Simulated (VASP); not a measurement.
# Mg (P6_3/mmc) in VASP: relaxation of cell and atoms with LDA

Aim: the relaxation of cell and atoms of Mg with LDA.

Program: VASP 6.6.1. These are calculated values, not measurements. Logs are shortened: lines on timing, memory, paths and dates and some standing lists are left out, and cuts for length are marked.

### Step 1. The cell of the first run

Symmetry: P6_3/mmc, No. 194, hexagonal system. The conventional cell has a = 3.210 Å, b = 3.210 Å, c = 5.213 Å, α = 90.00°, β = 90.00°, γ = 120.00°. Within 4.2 Å of Mg (site symmetry -6m2) lie 12 Mg at 3.20 to 3.21 Å.

### Step 2. Relaxation of cell and atoms, LDA

INCAR reads:

```
PREC     = Accurate       # precision mode
ENCUT    = 600            # plane-wave cutoff, eV
EDIFF    = 1E-7           # SCF threshold, eV
ISMEAR   = 0              # smearing method
SIGMA    = 0.05           # smearing width, eV
LREAL    = F              # projectors in reciprocal space
LASPH    = T              # aspherical terms in the spheres
NELM     = 120            # most SCF steps
ALGO     = Normal         # electronic algorithm
ISIF     = 3              # what is computed and relaxed
LWAVE    = F              # write WAVECAR
LCHARG   = F              # write CHGCAR
IBRION   = 2              # ionic algorithm
NSW      = 80             # ionic steps
EDIFFG   = -0.01          # ionic threshold
GGA_COMPAT= F            
NELMIN   = 4
```

KPOINTS reads:

```
regular mesh
0
Gamma
  16 16 8
```

POSCAR reads:

```
Mg
1.0
    3.2100000000      0.0000000000      0.0000000000
   -1.6050000000      2.7799415461      0.0000000000
    0.0000000000      0.0000000000      5.2130400000
Mg
2
Direct
    0.3333333333      0.6666666667      0.7500000000
    0.6666666667      0.3333333333      0.2500000000
```

Potentials or basis: VASP PAW LDA potentials, release 64 (Mg_sv).

The run is started by

```
cat potpaw_LDA.64/Mg_sv/POTCAR > POTCAR
mpirun -np 1 vasp_std > vasp.out
```

OUTCAR:

```text
PREC = Accurate
   ENCUT = 600
   EDIFF = 1E-7
   ISMEAR = 0
   LREAL = F
   LASPH = T
   NELM = 120
   ISIF = 3
   IBRION = 2
   NSW = 80
   EDIFFG = -0.01
   NELMIN = 4

 ion  position               nearest neighbor table
   1  0.333  0.667  0.750-
   2  0.667  0.333  0.250-

  LATTYP: Found a hexagonal cell.
 ALAT       =     3.2100000000
 C/A-ratio  =     1.6240000000

  Lattice vectors:

 A1 = (   3.2100000000,   0.0000000000,   0.0000000000)
 A2 = (  -1.6050000000,   2.7799415461,   0.0000000000)
 A3 = (   0.0000000000,   0.0000000000,   5.2130400000)

Analysis of symmetry for initial positions (statically):
=====================================================================
 Subroutine PRICEL returns:
 Original cell was already a primitive cell.

 Routine SETGRP: Setting up the symmetry group for a
 hexagonal supercell.

 Subroutine GETGRP returns: Found 24 space group operations
 (whereof 12 operations were pure point group operations)
 out of a pool of 24 trial point group operations.

The static configuration has the point symmetry D_3d.
 The point group associated with its full space group is D_6h.

Analysis of symmetry for dynamics (positions and initial velocities):
=====================================================================
 Subroutine PRICEL returns:
 Original cell was already a primitive cell.

 Routine SETGRP: Setting up the symmetry group for a
 hexagonal supercell.

 Subroutine GETGRP returns: Found 24 space group operations
 (whereof 12 operations were pure point group operations)
 out of a pool of 24 trial point group operations.

The dynamic configuration has the point symmetry D_3d.
 The point group associated with its full space group is D_6h.

 Subroutine INISYM returns: Found 24 space group operations
 (whereof 12 operations are pure point group operations),
 and found     1 'primitive' translations

----------------------------------------------------------------------------------------

                                     Primitive cell

  volume of cell :      46.5191

  direct lattice vectors                    reciprocal lattice vectors
     3.210000000  0.000000000  0.000000000     0.311526480  0.179859897  0.000000000
    -1.605000000  2.779941546  0.000000000     0.000000000  0.359719794  0.000000000
     0.000000000  0.000000000  5.213040000     0.000000000  0.000000000  0.191826650

  length of vectors
     3.210000000  3.210000000  5.213040000     0.359719794  0.359719794  0.191826650

[... 98 lines left out ...]
   IMIX   =      4    mixing-type and parameters
     AMIX     =   0.40;   BMIX     =  1.00
     AMIX_MAG =   1.60;   BMIX_MAG =  1.00
  volume/ion in A,a.u.               =      23.26       156.96
  Fermi-wavevector in a.u.,A,eV,Ry     =   1.235590  2.334926 20.771765  1.526682
  Thomas-Fermi vector in A             =   2.370233
   LORBIT       =      0    0 simple, 1 ext, 2 COOP (PROOUT), +10 PAW based schemes
   GGA     = CA    functional components
   LHFCALC =     F    Hartree Fock is set to
   AEXX    =    0.0000 exact exchange contribution
   IVDW    =     0    specifies the selected vdW correction
   LEPSILON=     F    determine dielectric tensor
   LRPA    =     F    only Hartree local field effects (RPA)
 conjugate gradient relaxation of ions
 non-spin polarized calculation
 Gauss-broadening in eV      SIGMA  =   0.05
  energy-cutoff  :      600.00
  volume of cell :       46.52
 maximum number of plane-waves:      1578
 NGX is ok and might be reduce to    28
   NGX = 13   NGY = 13   NGZ = 21

--------------------------------------- Ionic step        1  -------------------------------------------

 number of electron      19.9999995 magnetization

 Free energy of the ion-electron system (eV)
  ---------------------------------------------------
  ext. energy  EPLUGINS =         0.00000000
  ---------------------------------------------------
  free energy    TOTEN  =        -3.53705295 eV

  energy without entropy =       -3.53583055  energy(sigma->0) =       -3.53644175

------------------------ aborting loop because EDIFF is reached ----------------------------------------

  FORCE on cell =-STRESS in cart. coord.  units (eV):
  Direction    XX          YY          ZZ          XY          YZ          ZX
  --------------------------------------------------------------------------------------
  -------------------------------------------------------------------------------------
  Total       -0.7866303     -0.7866303     -0.8900897      0.0000000      0.0000000     -0.0000000
  in kB      -27.0925263    -27.0925263    -30.6557969      0.0000000      0.0000000     -0.0000000
  external PRESSURE =     -28.2802832 kB  Pullay stress =       0.0000000 kB
[... 203 lines left out ...]
--------------------------------------- Ionic step        7  -------------------------------------------

 number of electron      20.0000011 magnetization

 Free energy of the ion-electron system (eV)
  ---------------------------------------------------
  ext. energy  EPLUGINS =         0.00000000
  ---------------------------------------------------
  free energy    TOTEN  =        -3.57368764 eV

  energy without entropy =       -3.57243657  energy(sigma->0) =       -3.57306211

 E-fermi :   2.6145     XC(G=0):  -9.2176

 val. band max:        2.6143302458   @ k =   0.4375  -0.0000   0.2500
 cond. band min:       2.6248333584   @ k =   0.5000  -0.0000   0.3750
 fundamental gap:      0.0105031127
 Fermi energy:         2.6144830554

 k-point     1 :       0.0000    0.0000    0.0000
  band No.  band energies     occupation
      1     -72.5050      2.00000
      2     -72.5000      2.00000
      3     -40.0247      2.00000
      4     -39.9861      2.00000
      5     -39.9861      2.00000
      6     -39.9793      2.00000
      7     -39.9791      2.00000
      8     -39.9791      2.00000
      9      -4.6272      2.00000
     10       0.8896      2.00000
     11       1.4362      2.00000
     12      13.8097      0.00000
     13      13.8097      0.00000
     14      13.9841      0.00000
[... 377 lines left out ...]
      1     -72.5012      2.00000
      2     -72.4989      2.00000
      3     -40.0089      2.00000
      4     -40.0088      2.00000
      5     -40.0062      2.00000
      6     -39.9956      2.00000
      7     -39.9887      2.00000
      8     -39.9881      2.00000
      9      -1.7088      2.00000
     10       3.5663      0.00000
     11       3.6610      0.00000
     12       4.7390      0.00000
     13       5.9746      0.00000
     14       9.3711      0.00000

 [... further k-points ...]
[... 5 lines left out ...]
  --------------------------------------------------------------------------------------
  -------------------------------------------------------------------------------------
  Total        0.0096647      0.0096647      0.0096497      0.0000000     -0.0000000     -0.0000000
  in kB        0.3630455      0.3630455      0.3624834      0.0000000     -0.0000000     -0.0000000
  external PRESSURE =       0.3628581 kB  Pullay stress =       0.0000000 kB
[... 17 lines left out ...]
  FREE ENERGIE OF THE ION-ELECTRON SYSTEM (eV)
  ---------------------------------------------------
  free  energy   TOTEN  =        -3.5736876445 eV

  energy  without entropy=       -3.5724365690  energy(sigma->0) =       -3.57306211

 reached required accuracy - stopping structural energy minimisation
```

CONTCAR:

```text
Mg
   1.00000000000000
     3.1291508946890119    0.0000000000000000   -0.0000000000000000
    -1.5645754473445059    2.7099241670310930   -0.0000000000000000
     0.0000000000000000   -0.0000000000000000    5.0298283665101451
  Mg
     2
Direct
     0.3333333332999970    0.6666666667000030    0.7500000000000000
     0.6666666667000030    0.3333333332999970    0.2500000000000000

  0.00000000E+00  0.00000000E+00  0.00000000E+00
  0.00000000E+00  0.00000000E+00  0.00000000E+00
```

Wall time 5.6 min (1 thread of Intel Xeon Platinum 8259CL at 2.50GHz (Skylake/Cascade Lake), shared host); peak memory 0.22 GiB.

Results:

```
Free energy                           : -3.5737 eV
Relaxed volume                        : 21.33 Å³/atom
Relaxed cell                          : a = 3.129 Å, b = 3.129 Å, c = 5.030 Å, α = 90.00°, β = 90.00°, γ = 120.00°
Space group after relaxing (to 0.1 Å) : P6_3/mmc (No. 194)
Energy gained by relaxing             : 18.3 meV/atom
Ionic steps                           : 7
Pressure after relaxing               : 0.0 GPa
Band gap on the k mesh                : zero (bands 10 and 11 overlap by 2.16 eV)
```

The path:
```
step  energy change (eV)  largest force (eV/Å)  pressure (GPa)  volume (Å³)
   1              0.0000                0.0000           -2.83        46.52
   2             -0.0329                0.0000           -0.96        43.81
   3             -0.0364                0.0000           -0.03        42.73
   4             -0.0364                0.0000            0.05        42.65
   5             -0.0366                0.0000            0.04        42.65
   6             -0.0366                0.0000            0.04        42.65
   7             -0.0366                0.0000            0.04        42.65
```

Final structure:
```xyz
2
Lattice="3.1292 0.0000 0.0000 -1.5646 2.7099 0.0000 0.0000 0.0000 5.0298" Properties=species:S:1:pos:R:3 pbc="T T T"
Mg    0.0000    1.8066    3.7724
Mg    1.5646    0.9033    1.2575
```

Levels at points of the mesh, in eV from the Fermi level:
| k point | band 6 | band 7 | band 8 | band 9 | band 10 | band 11 | band 12 | band 13 | band 14 |
| --- | --- | --- | --- | --- | --- | --- | --- | --- | --- |
| (0.00, 0.00, 0.00) | -42.59 | -42.59 | -42.59 | -7.24 | -1.72 | -1.18 | 11.20 | 11.20 | 11.37 |
| (0.50, 0.00, 0.00) | -42.61 | -42.61 | -42.60 | -2.28 | -2.25 | 2.76 | 3.09 | 3.51 | 3.89 |
| (0.00, 0.00, 0.50) | -42.60 | -42.60 | -42.60 | -5.76 | -5.76 | 5.38 | 5.38 | 11.96 | 11.96 |
| (0.50, 0.00, 0.50) | -42.61 | -42.60 | -42.60 | -1.18 | -1.18 | -0.47 | -0.47 | 8.28 | 8.28 |

Caveat: the cutoff is under 1.25 times the usual one of these potentials, so pressure, stress and relaxed cells hold a basis-set (Pulay) error.

The «fundamental gap» in VASP's log is the distance between the sampled levels on either side of the Fermi energy, which even a metal has on a finite mesh.

Refining the calculation:

There is a fault in the input of the VASP run above. ENCUT = 600 eV leaves little margin over the default cutoff (ENMAX) of the Mg_sv potential. An incomplete basis shows most in the stress, where it acts as a false pressure (Pulay stress), and so also in a relaxed cell. The usual choice for stresses is about 1.3 times the largest ENMAX.

The run was repeated with this line in the INCAR, all else as before:

```
ENCUT = 650
```

|  | first run | second run |
| --- | --- | --- |
| relaxed volume per atom (Å³) | 21.33 | 21.25 |
| relaxed length of the first cell vector (Å) | 3.129 | 3.125 |
| relaxed length of the third cell vector (Å) | 5.030 | 5.025 |

Here the values hardly move, which could only be known by checking.

Both runs used VASP 6.6.1, the later one in a build with local bug fixes that don't change this comparison. The second took 259 s on one core of an Intel Xeon 6975P-C, on a shared host.
